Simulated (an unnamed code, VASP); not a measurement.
# Two plane-wave programs on MgCdS4

```xyz
6
Lattice="5.5777 0.0000 0.0000 -2.7889 4.8305 0.0000 0.0000 0.0000 5.3991" Properties=species:S:1:pos:R:3 pbc="T T T"
Mg    0.0000    0.0000    0.0000
Cd    0.0000    0.0000    2.6996
S     0.0000    3.2203    3.6803
S     0.0000    3.2203    1.7188
S     2.7889    1.6102    1.7188
S     2.7889    1.6102    3.6803
```

Alike in both runs: functional PBE; k mesh 6 × 6 × 4; occupations gaussian, width 0.1 eV; no spin polarisation.

The unnamed code relaxed the structure, and its values are those at the end. VASP's run is a single point on that final structure, the one shown.

|  | VASP | unnamed code |
| --- | --- | --- |
| version | VASP 6.6.1 | unnamed code |
| potentials or method | VASP PAW PBE potentials, release 64 (Mg_sv, Cd_sv_GW, S), cutoff 600 eV | scalar-relativistic, plane waves, PAW |
| valence electrons in the cell | 54 | 54 |

|  | VASP | unnamed code | unnamed code less VASP |
| --- | --- | --- | --- |
| gap on the k mesh at the Fermi level (eV) | none | none | - |
| rms of the force components (eV/Å) | 0.104 | 0.016 | -0.0877 |

A gap of «none» marks a metal or a gap that the smearing closes.

Noted on VASP's run: the cutoff is short for stress, so the pressure is rough.

Checking the settings:

There is a fault in the input of the VASP run above. ENCUT = 600 eV leaves little margin over the default cutoff (ENMAX) of the Mg_sv potential. An incomplete basis shows most in the stress, where it acts as a false pressure (Pulay stress), and so also in a relaxed cell. The usual choice for stresses is about 1.3 times the largest ENMAX.

The run was repeated with this line in the INCAR, and nothing else changed:

```
ENCUT = 650
```

|  | first run | second run |
| --- | --- | --- |
| pressure (GPa) | -0.47 | -0.42 |
| largest force on an atom (eV/Å) | 0.220 | 0.221 |

Here the changes are small in absolute terms, which could only be known by checking.

Both runs used VASP 6.6.1, the later one in a build with local bug fixes that don't change this comparison.

Command lines:

- VASP: `mpirun -np 1 vasp_std > vasp.out`
- unnamed code: `dft run input.yaml --threads 1 --pin off --max-ram 2560MiB --backend cpu --events-out ev --progress --plain --runs-dir out`
